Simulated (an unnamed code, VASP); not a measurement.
# Cross-check of PtSe2 between VASP and the unnamed code

One calculation is typed for both programs; each brings its own data sets. How far apart do they land? The cell is taken from a series of runs on this material, whose earlier steps may have relaxed, scaled, displaced or heated it; both programs get it as it stands.

Main program and level: unnamed code; plane waves, with VASP 6.6.1 beside it; PBE.

## (1) Set-up

The cell holds 3 atoms: 1 Pt and 2 Se. Its edges and angles: a = 3.786 Å, b = 3.786 Å, c = 29.927 Å, α = 90.0°, β = 90.0°, γ = 120.0°. Vacuum lies along c.

Coordinates:

```cif
data_structure
_symmetry_space_group_name_H-M 'P 1'
_symmetry_Int_Tables_number 1
_cell_length_a 3.7856
_cell_length_b 3.7856
_cell_length_c 29.9272
_cell_angle_alpha 90.000
_cell_angle_beta 90.000
_cell_angle_gamma 120.000
_cell_volume 371.43
loop_
_atom_site_label
_atom_site_type_symbol
_atom_site_fract_x
_atom_site_fract_y
_atom_site_fract_z
_atom_site_occupancy
Pt1 Pt 0.00000 0.00000 0.33414 1
Se2 Se 0.33333 0.66667 0.37716 1
Se3 Se 0.66667 0.33333 0.29112 1
```

## (2) VASP: zone-centre phonons, PBE, pair 1

Second derivatives magnify differences that forces hide, and they need a tight electronic threshold.

Lines of VASP's logs that name or quote its potential files are left out.

INCAR

```
SYSTEM = PtSe2
PREC = Accurate
ENCUT = 500
EDIFF = 1E-08
NELM = 120
ISMEAR = 0
SIGMA = 0.01
LREAL = .FALSE.
ALGO = Normal
GGA = PE
NBANDS = 17
LASPH = .TRUE.
LORBIT = 11
LWAVE = .FALSE.
LCHARG = .FALSE.
ISIF = 2
LDIPOL = .TRUE.
IDIPOL = 3
DIPOL = 0.5 0.5 0.334
LVHAR = .TRUE.
IBRION = 8
GGA_COMPAT = .FALSE.
EFERMI = MIDGAP
NELMDL = -8
KPAR = 2
```

POSCAR

```
PtSe2
1.0
    3.7856370320      0.0000000000      0.0000000000
   -1.8928185160      3.2784578392      0.0000000000
    0.0000000000      0.0000000000     29.9272000000
Pt Se
1 2
Direct
    0.0000000000      0.0000000000      0.3341441899
    0.3333333333      0.6666666667      0.3771639509
    0.6666666667      0.3333333333      0.2911244289
```

KPOINTS

```
Automatic mesh
0
Gamma
9 9 1
0 0 0
```

PAW data sets: Pt and Se (PBE family, release 64).

Started as:

```bash
$ mpirun -np 2 vasp_std
```

Numbers of over 12 decimals in the logs are rounded to 6 here.

Log:

```text
[banner, memory and clock lines left out]
running    2 mpi-ranks, on    1 nodes
 distrk:  each k-point on    1 cores,    2 groups
 distr:  one band on    1 cores,    1 groups

 POSCAR found type information on POSCAR PtSe
 POSCAR found :  2 types and       3 ions
 LDA part: xc-table for (Slater+PW92), standard interpolation
 POSCAR, INCAR and KPOINTS ok, starting setup
 FFT: planning ... GRIDC
 FFT: planning ... GRID_SOFT
 FFT: planning ... GRID
 WAVECAR not read
 entering main loop
       N       E                     dE             d eps       ncg     rms          rms(c)
DAV:   1     0.173563151921E+03    0.17356E+03   -0.65920E+03   408   0.872E+02
DAV:   2     0.485075693105E+01   -0.16871E+03   -0.15965E+03   696   0.150E+02
DAV:   3    -0.148383107482E+02   -0.19689E+02   -0.19571E+02   532   0.687E+01
DAV:   4    -0.151382515397E+02   -0.29994E+00   -0.29933E+00   544   0.101E+01
DAV:   5    -0.151439451246E+02   -0.56936E-02   -0.56889E-02   549   0.128E+00
DAV:   6    -0.151441455108E+02   -0.20039E-03   -0.20037E-03   614   0.222E-01
DAV:   7    -0.151441523451E+02   -0.68343E-05   -0.68338E-05   589   0.338E-02
DAV:   8    -0.151441524880E+02   -0.14295E-06   -0.14299E-06   605   0.367E-03    0.116E+01
DAV:   9    -0.145201964413E+02    0.62396E+00   -0.50615E+00   483   0.204E+01    0.667E+00
DAV:  10    -0.143390240022E+02    0.18117E+00   -0.14573E+00   459   0.116E+01    0.306E+00
DAV:  11    -0.142930181869E+02    0.46006E-01   -0.10866E-01   519   0.307E+00    0.713E-01
DAV:  12    -0.142887756310E+02    0.42426E-02   -0.26081E-02   567   0.136E+00    0.205E-01
DAV:  13    -0.142889286818E+02   -0.15305E-03   -0.15093E-03   533   0.263E-01    0.172E-01
DAV:  14    -0.142891646793E+02   -0.23600E-03   -0.28041E-04   529   0.153E-01    0.117E-01
[...]
DAV:  24    -0.142891736694E+02   -0.11623E-05   -0.19838E-08   432   0.664E-04    0.184E-04
DAV:  25    -0.142891752444E+02   -0.15750E-05   -0.50016E-08   436   0.738E-04    0.847E-04
DAV:  26    -0.142891755402E+02   -0.29582E-06   -0.12873E-08   436   0.521E-04    0.168E-04
DAV:  27    -0.142891757218E+02   -0.18156E-06   -0.33595E-09   450   0.309E-04    0.146E-04
DAV:  28    -0.142891759082E+02   -0.18646E-06   -0.82212E-10   405   0.151E-04    0.142E-04
DAV:  29    -0.142891759747E+02   -0.66492E-07    0.40646E-10   417   0.699E-05    0.742E-05
DAV:  30    -0.142891760271E+02   -0.52398E-07    0.10977E-11   380   0.969E-05    0.535E-05
DAV:  31    -0.142891760341E+02   -0.69347E-08    0.78581E-10   442   0.321E-05
   1 F= -.14289176E+02 E0= -.14289176E+02  d E =0.000000E+00
 Linear response reoptimize wavefunctions to high precision
DAV:   1    -0.142891760385E+02   -0.44440E-08    0.79232E-10   373   0.218E-05
DAV:   2    -0.142891760384E+02    0.13733E-09    0.82749E-10   439   0.700E-06
DAV:   3    -0.142891760385E+02   -0.14916E-09    0.82157E-10   358   0.243E-06
 Linear response DOF=           4
 Linear response progress:
  Degree of freedom:   1/  4
       N       E                     dE             d eps       ncg     rms          rms(c)
RMM:   1    -0.253577526605E+00   -0.25358E+00   -0.25293E-01  1543   0.331E+00
RMM:   2    -0.246949119002E+00    0.66284E-02   -0.76187E-03  1319   0.520E-01    0.209E-01
RMM:   3    -0.246792699486E+00    0.15642E-03   -0.46010E-04  1280   0.129E-01    0.126E-01
RMM:   4    -0.247354252040E+00   -0.56155E-03   -0.74674E-04  1336   0.152E-01    0.228E-02
RMM:   5    -0.247328109329E+00    0.26143E-04   -0.45649E-05  1344   0.417E-02    0.990E-03
RMM:   6    -0.247334028257E+00   -0.59189E-05   -0.90361E-06  1406   0.166E-02    0.183E-03
RMM:   7    -0.247320736429E+00    0.13292E-04   -0.14240E-06  1457   0.656E-03    0.121E-03
RMM:   8    -0.247311993876E+00    0.87426E-05   -0.30886E-07  1413   0.217E-03    0.190E-04
RMM:   9    -0.247309850683E+00    0.21432E-05   -0.10330E-07  1532   0.703E-04    0.205E-04
RMM:  10    -0.247310582403E+00   -0.73172E-06   -0.65909E-08  1471   0.463E-04    0.338E-05
RMM:  11    -0.247310953591E+00   -0.37119E-06   -0.64839E-08  1539   0.109E-04    0.141E-05
RMM:  12    -0.247311076055E+00   -0.12246E-06    0.75842E-09  1490   0.323E-05    0.242E-06
RMM:  13    -0.247311093732E+00   -0.17678E-07   -0.34198E-08  1598   0.102E-05    0.321E-06
RMM:  14    -0.247311074176E+00    0.19557E-07   -0.89332E-09  1499   0.873E-06    0.340E-07
RMM:  15    -0.247311072806E+00    0.13697E-08   -0.13614E-08  1403   0.544E-06    0.375E-07
 first order change of Fermi-energy   0.31980E-03
 force on displaced ion       1 direction 1 : -14.006   0.000   0.000
 Linear response progress:
  Degree of freedom:   2/  4
       N       E                     dE             d eps       ncg     rms          rms(c)
RMM:   1    -0.318628010242E+00   -0.31863E+00   -0.45554E-01   925   0.350E+00
RMM:   2    -0.286787736096E+00    0.31840E-01   -0.18936E-02   722   0.779E-01    0.433E-01
RMM:   3    -0.280099566642E+00    0.66882E-02   -0.46393E-02   742   0.808E-01    0.346E-01
RMM:   4    -0.273660716723E+00    0.64388E-02   -0.55031E-03   698   0.305E-01    0.100E-01
RMM:   5    -0.274012043404E+00   -0.35133E-03   -0.71814E-04   732   0.125E-01    0.334E-02
RMM:   6    -0.274300886768E+00   -0.28884E-03   -0.36821E-05   735   0.321E-02    0.137E-02
RMM:   7    -0.274338227669E+00   -0.37341E-04   -0.11263E-05   728   0.154E-02    0.420E-03
RMM:   8    -0.274363794834E+00   -0.25567E-04   -0.42648E-06   725   0.754E-03    0.198E-03
RMM:   9    -0.274400716217E+00   -0.36921E-04   -0.26948E-06   736   0.503E-03    0.111E-03
RMM:  10    -0.274424641956E+00   -0.23926E-04   -0.73937E-07   727   0.251E-03    0.639E-04
RMM:  11    -0.274448352705E+00   -0.23711E-04   -0.11644E-06   760   0.262E-03    0.379E-04
RMM:  12    -0.274449878364E+00   -0.15257E-05   -0.21382E-06   779   0.182E-03    0.216E-04
RMM:  13    -0.274450423770E+00   -0.54541E-06    0.19165E-06   755   0.655E-04    0.956E-05
RMM:  14    -0.274449214630E+00    0.12091E-05    0.50414E-07   792   0.660E-04    0.975E-05
[...]
RMM:  18    -0.274444733950E+00    0.62293E-06   -0.14817E-07   759   0.550E-05    0.605E-06
RMM:  19    -0.274444680982E+00    0.52968E-07   -0.67379E-08   753   0.220E-05    0.262E-06
RMM:  20    -0.274444736567E+00   -0.55585E-07   -0.20614E-08   731   0.138E-05    0.153E-06
RMM:  21    -0.274444747549E+00   -0.10982E-07   -0.38462E-09   656   0.614E-06    0.610E-07
RMM:  22    -0.274444777505E+00   -0.29957E-07    0.16706E-08   640   0.614E-06    0.505E-07
RMM:  23    -0.274444814019E+00   -0.36514E-07    0.25726E-09   590   0.496E-06    0.318E-07
RMM:  24    -0.274444840611E+00   -0.26592E-07    0.57850E-09   596   0.497E-06    0.265E-07
RMM:  25    -0.274444848531E+00   -0.79200E-08    0.74983E-09   525   0.451E-06    0.101E-07
 first order change of Fermi-energy   0.19152E+00
 force on displaced ion       1 direction 3 :  -0.000   0.000 -15.217
 Linear response progress:
  Degree of freedom:   3/  4
       N       E                     dE             d eps       ncg     rms          rms(c)
RMM:   1    -0.762813154014E-01   -0.76281E-01    0.61980E-02  3337   0.150E+00
RMM:   2    -0.755736320579E-01    0.70768E-03   -0.22559E-03  2199   0.244E-01    0.105E-01
RMM:   3    -0.755662620498E-01    0.73700E-05   -0.10686E-04  2257   0.514E-02    0.603E-02
RMM:   4    -0.756060404327E-01   -0.39778E-04   -0.27176E-05  2400   0.363E-02    0.579E-03
RMM:   5    -0.755970002171E-01    0.90402E-05   -0.40517E-07  2468   0.592E-03    0.203E-03
RMM:   6    -0.755911819736E-01    0.58182E-05   -0.20040E-07  2501   0.227E-03    0.410E-04
RMM:   7    -0.755921765208E-01   -0.99455E-06   -0.75538E-09  2522   0.713E-04    0.129E-04
RMM:   8    -0.755923088478E-01   -0.13233E-06    0.76437E-08  2560   0.214E-04    0.635E-05
RMM:   9    -0.755922643538E-01    0.44494E-07   -0.35298E-08  2549   0.776E-05    0.355E-05
RMM:  10    -0.755922228334E-01    0.41520E-07   -0.33932E-08  2487   0.771E-05    0.772E-06
RMM:  11    -0.755922381470E-01   -0.15314E-07   -0.74859E-08  2639   0.191E-05    0.475E-06
RMM:  12    -0.755922541670E-01   -0.16020E-07   -0.20633E-08  2498   0.107E-05    0.244E-06
RMM:  13    -0.755922666048E-01   -0.12438E-07   -0.30801E-08  2467   0.104E-05    0.455E-07
RMM:  14    -0.755922663827E-01    0.22213E-09   -0.23482E-08  1950   0.666E-06    0.227E-07
 first order change of Fermi-energy   0.26124E-03
 force on displaced ion       2 direction 1 :  -7.646  -0.001   0.000
 Linear response progress:
  Degree of freedom:   4/  4
       N       E                     dE             d eps       ncg     rms          rms(c)
RMM:   1    -0.118078473686E+00   -0.11808E+00    0.27567E-02  1067   0.152E+00
RMM:   2    -0.109546842665E+00    0.85316E-02   -0.43211E-03   713   0.385E-01    0.234E-01
RMM:   3    -0.107685254155E+00    0.18616E-02   -0.13348E-02   743   0.416E-01    0.213E-01
RMM:   4    -0.105670680985E+00    0.20146E-02   -0.15825E-03   710   0.166E-01    0.815E-02
RMM:   5    -0.105636877541E+00    0.33803E-04   -0.34621E-04   731   0.765E-02    0.164E-02
RMM:   6    -0.105775782639E+00   -0.13891E-03   -0.87827E-06   733   0.154E-02    0.847E-03
RMM:   7    -0.105856712171E+00   -0.80930E-04   -0.30827E-06   740   0.759E-03    0.357E-03
RMM:   8    -0.105901467195E+00   -0.44755E-04   -0.10565E-06   723   0.404E-03    0.200E-03
RMM:   9    -0.105938849870E+00   -0.37383E-04   -0.93490E-07   737   0.345E-03    0.101E-03
RMM:  10    -0.105985766625E+00   -0.46917E-04   -0.13201E-06   728   0.328E-03    0.611E-04
RMM:  11    -0.106006743128E+00   -0.20977E-04   -0.83419E-08   749   0.219E-03    0.280E-04
RMM:  12    -0.106009497424E+00   -0.27543E-05   -0.49719E-07   772   0.786E-04    0.160E-04
RMM:  13    -0.106011516874E+00   -0.20194E-05   -0.39469E-07   767   0.803E-04    0.698E-05
RMM:  14    -0.106010463872E+00    0.10530E-05   -0.80223E-07   786   0.390E-04    0.445E-05
[...]
RMM:  18    -0.106007343983E+00    0.35689E-06   -0.12178E-07   769   0.448E-05    0.305E-06
RMM:  19    -0.106007290451E+00    0.53531E-07   -0.83204E-08   729   0.240E-05    0.145E-06
RMM:  20    -0.106007319756E+00   -0.29305E-07   -0.23029E-08   674   0.124E-05    0.115E-06
RMM:  21    -0.106007375178E+00   -0.55422E-07    0.13102E-08   677   0.129E-05    0.644E-07
RMM:  22    -0.106007414074E+00   -0.38896E-07   -0.17771E-09   659   0.100E-05    0.607E-07
RMM:  23    -0.106007472677E+00   -0.58602E-07    0.26947E-09   671   0.103E-05    0.222E-07
RMM:  24    -0.106007488636E+00   -0.15959E-07    0.51937E-09   557   0.923E-06    0.104E-07
RMM:  25    -0.106007494445E+00   -0.58097E-08    0.10491E-08   566   0.910E-06    0.608E-08
 first order change of Fermi-energy  -0.42345E+00
 force on displaced ion       2 direction 3 :   0.000   0.000  -9.589
 Linear response finished
```

Parts of OUTCAR (step 2):

```text
ion  position               nearest neighbor table
   1  0.000  0.000  0.334-   2 2.54   3 2.54   2 2.54   3 2.54   2 2.54   3 2.54
   2  0.333  0.667  0.377-   1 2.54   1 2.54   1 2.54
   3  0.667  0.333  0.291-   1 2.54   1 2.54   1 2.54

  LATTYP: Found a hexagonal cell.
 ALAT       =     3.7856370320
 C/A-ratio  =     7.9054594371

 Subroutine GETGRP returns: Found 12 space group operations
 (whereof  6 operations were pure point group operations)

The static configuration has the point symmetry C_3v.
 The point group associated with its full space group is D_3d.

 Found     12 irreducible k-points:

   k-points           NKPTS =     12   k-points in BZ     NKDIM =     12   number of bands    NBANDS=     17

   dimension x,y,z NGX =    28 NGY =   28 NGZ =  224
   dimension x,y,z NGXF=    56 NGYF=   56 NGZF=  448

   ENCUT  =  500.0 eV  36.75 Ry    6.06 a.u.   6.90  6.90 54.56*2*pi/ulx,y,z

   NELECT =      22.0000    total number of electrons

 k-points in reciprocal lattice and weights: Automatic mesh
   0.00000000  0.00000000  0.00000000       0.012
   0.11111111 -0.00000000  0.00000000       0.074
   0.22222222 -0.00000000  0.00000000       0.074
   0.33333333 -0.00000000  0.00000000       0.074
   0.44444444 -0.00000000  0.00000000       0.074
   0.11111111  0.11111111  0.00000000       0.074
   0.22222222  0.11111111  0.00000000       0.148
   0.33333333  0.11111111  0.00000000       0.148
   0.44444444  0.11111111  0.00000000       0.074
   0.22222222  0.22222222  0.00000000       0.074
   0.33333333  0.22222222  0.00000000       0.148
   0.33333333  0.33333333  0.00000000       0.025

 dipolmoment           0.000000      0.000000     -0.000000 electrons x Angstroem

 average (electrostatic) potential at core
       1 -77.9692       2 -61.9695       3 -61.9695

  Total       -0.7125349     -0.7125349     -0.0175828      0.0000000      0.0000000      0.0000000
  in kB       -3.0735625     -3.0735625     -0.0758447      0.0000000      0.0000000      0.0000000
  external PRESSURE =      -2.0743233 kB  Pullay stress =       0.0000000 kB

  energy-cutoff  :      500.00
  volume of cell :      371.43
      direct lattice vectors                 reciprocal lattice vectors
     3.785637032  0.000000000  0.000000000     0.264156334  0.152510731  0.000000000
    -1.892818516  3.278457839  0.000000000     0.000000000  0.305021461  0.000000000
     0.000000000  0.000000000 29.927200000     0.000000000  0.000000000  0.033414419

 POSITION                                       TOTAL-FORCE (eV/Angst)
 -----------------------------------------------------------------------------------
      0.00000      0.00000     10.00000         0.000000     -0.000000     -0.000000
     -0.00000      2.18564     11.28746        -0.000000      0.000000     -0.001540
      1.89282      1.09282      8.71254         0.000000     -0.000000      0.001540
 -----------------------------------------------------------------------------------
    total drift:                               -0.000000      0.000000     -0.000038

 Eigenvectors and eigenvalues of the dynamical matrix
 ----------------------------------------------------

   1 f  =    6.660293 THz    41.847855 2PiTHz  222.163463 cm-1    27.544746 meV
             X         Y         Z           dx          dy          dz
      0.000000  0.000000 10.000000     0.000000   -0.000000    0.655695
     -0.000000  2.185639 11.287461    -0.000000    0.000000   -0.533884
      1.892819  1.092819  8.712539    -0.000000    0.000000   -0.533884

   2 f  =    6.263384 THz    39.354005 2PiTHz  208.924015 cm-1    25.903265 meV
             X         Y         Z           dx          dy          dz
      0.000000  0.000000 10.000000    -0.668791    0.000004    0.000000
     -0.000000  2.185639 11.287461     0.525699   -0.000004    0.000000
      1.892819  1.092819  8.712539     0.525699   -0.000004   -0.000000

   3 f  =    6.263384 THz    39.354005 2PiTHz  208.924015 cm-1    25.903265 meV
             X         Y         Z           dx          dy          dz
      0.000000  0.000000 10.000000     0.000004    0.668791    0.000000
     -0.000000  2.185639 11.287461    -0.000004   -0.525699   -0.000000
      1.892819  1.092819  8.712539    -0.000004   -0.525699   -0.000000

   4 f  =    5.837581 THz    36.678604 2PiTHz  194.720748 cm-1    24.142285 meV
             X         Y         Z           dx          dy          dz
      0.000000  0.000000 10.000000    -0.000000   -0.000000    0.000000
     -0.000000  2.185639 11.287461     0.000000    0.000000   -0.707107
      1.892819  1.092819  8.712539    -0.000000    0.000000    0.707107

   5 f  =    5.064278 THz    31.819795 2PiTHz  168.926121 cm-1    20.944160 meV
             X         Y         Z           dx          dy          dz
      0.000000  0.000000 10.000000    -0.000000    0.000000   -0.000000
     -0.000000  2.185639 11.287461     0.707107    0.000010    0.000000
      1.892819  1.092819  8.712539    -0.707107   -0.000010   -0.000000

   6 f  =    5.064278 THz    31.819795 2PiTHz  168.926121 cm-1    20.944160 meV
             X         Y         Z           dx          dy          dz
      0.000000  0.000000 10.000000     0.000000   -0.000000    0.000000
     -0.000000  2.185639 11.287461     0.000010   -0.707107    0.000000
      1.892819  1.092819  8.712539    -0.000010    0.707107    0.000000

   7 f/i=    0.000530 THz     0.003328 2PiTHz    0.017670 cm-1     0.002191 meV
             X         Y         Z           dx          dy          dz
      0.000000  0.000000 10.000000    -0.726997    0.155545    0.000000
     -0.000000  2.185639 11.287461    -0.462441    0.098941    0.000000
      1.892819  1.092819  8.712539    -0.462441    0.098941    0.000000

   8 f/i=    0.000530 THz     0.003328 2PiTHz    0.017670 cm-1     0.002191 meV
             X         Y         Z           dx          dy          dz
      0.000000  0.000000 10.000000    -0.155545   -0.726997   -0.000000
     -0.000000  2.185639 11.287461    -0.098941   -0.462441   -0.000000
      1.892819  1.092819  8.712539    -0.098941   -0.462441   -0.000000

   9 f/i=    0.116988 THz     0.735055 2PiTHz    3.902289 cm-1     0.483822 meV
             X         Y         Z           dx          dy          dz
      0.000000  0.000000 10.000000    -0.000000   -0.000000    0.755026
     -0.000000  2.185639 11.287461    -0.000000   -0.000000    0.463646
      1.892819  1.092819  8.712539    -0.000000   -0.000000    0.463646

 ELASTIC MODULI CONTR FROM IONIC RELAXATION (kBar)
 Direction    XX          YY          ZZ          XY          YZ          ZX
 --------------------------------------------------------------------------------
 XX        -135.1179    -79.8617   -133.4203      0.0000     58.0609     -0.0000
 YY         -79.8617   -135.1179   -133.4203     -0.0000    -58.0609      0.0000
 ZZ        -133.4203   -133.4203   -165.6063      0.0000      0.0000     -0.0000
 XY           0.0000     -0.0000      0.0000    -27.6281     -0.0000     54.8516
 YZ          58.0609    -58.0609      0.0000     -0.0000   -122.0159      0.0000
 ZX          -0.0000      0.0000     -0.0000     54.8516      0.0000   -108.8998
 --------------------------------------------------------------------------------

 vacuum level on the upper side and lower side of the slab         1.820         1.820
```

The gap is read on the k-mesh alone, so it is an upper bound where the band edges lie off the mesh. Energies printed during the response cycles are not total energies of the cell.

## A check: the dipole correction in a response run

The input of VASP's phonon run in step 2 combines linear response (IBRION = 8) with the dipole correction (LDIPOL). VASP doesn't warn of that, but in this version the combination can spoil the modes that move atoms along the normal.

The rerun leaves the dipole correction out. Changes to INCAR:

```diff
-LDIPOL = .TRUE.
-IDIPOL = 3
-DIPOL = 0.5 0.5 0.334
-LVHAR = .TRUE.
```

VASP rounds the bands to 20 for these ranks. Before and after:

| run | LDIPOL |
| --- | --- |
| first run | on |
| rerun | off |
| finite displacements | on |

The modes in cm⁻¹, with imaginary ones negative and each column sorted, so that a row need not be the same vibration throughout:

| no. | first run | rerun | finite displacements |
| --- | --- | --- | --- |
| 1 | -3.9 | 0.0 | 0.0 |
| 2 | 0.0 | 0.0 | 0.0 |
| 3 | 0.0 | 0.0 | 0.0 |
| 4 | 168.9 | 168.9 | 168.9 |
| 5 | 168.9 | 168.9 | 168.9 |
| 6 | 194.7 | 194.5 | 194.5 |
| 7 | 208.9 | 208.9 | 209.0 |
| 8 | 208.9 | 208.9 | 209.0 |
| 9 | 222.2 | 221.3 | 221.4 |

Finite displacements (IBRION = 6) are an independent check, and do work with the dipole correction. Row by row, the rerun and that check differ by at most 0.1 cm⁻¹. The first run was on 2 MPI ranks of AMD EPYC 7R43 (Zen 3), shared host. The new runs used another build of VASP 6.6.1, on 8 MPI ranks of AMD EPYC (Zen 4) in a virtual machine, shared host.

Row by row, the first run and the rerun differ by at most 3.9 cm⁻¹. The other numbers above are still those of the first settings.

(Continued in part 2 of 2.)

[Lines on the potential files, build, host, timing and source positions are cut from VASP's logs without a mark.]

[Logs are printed without paths, hosts, clocks, repeated set-up lines and the standing remarks that a program may print on its own settings, such as how far it seeks lower states.]

[Hosts, paths, dates, database ids (printed as entryN), source tags and the programs' standing remarks are cut or masked in the printed files.]

[VASP runs that did not converge can be left out without a line of their own.]
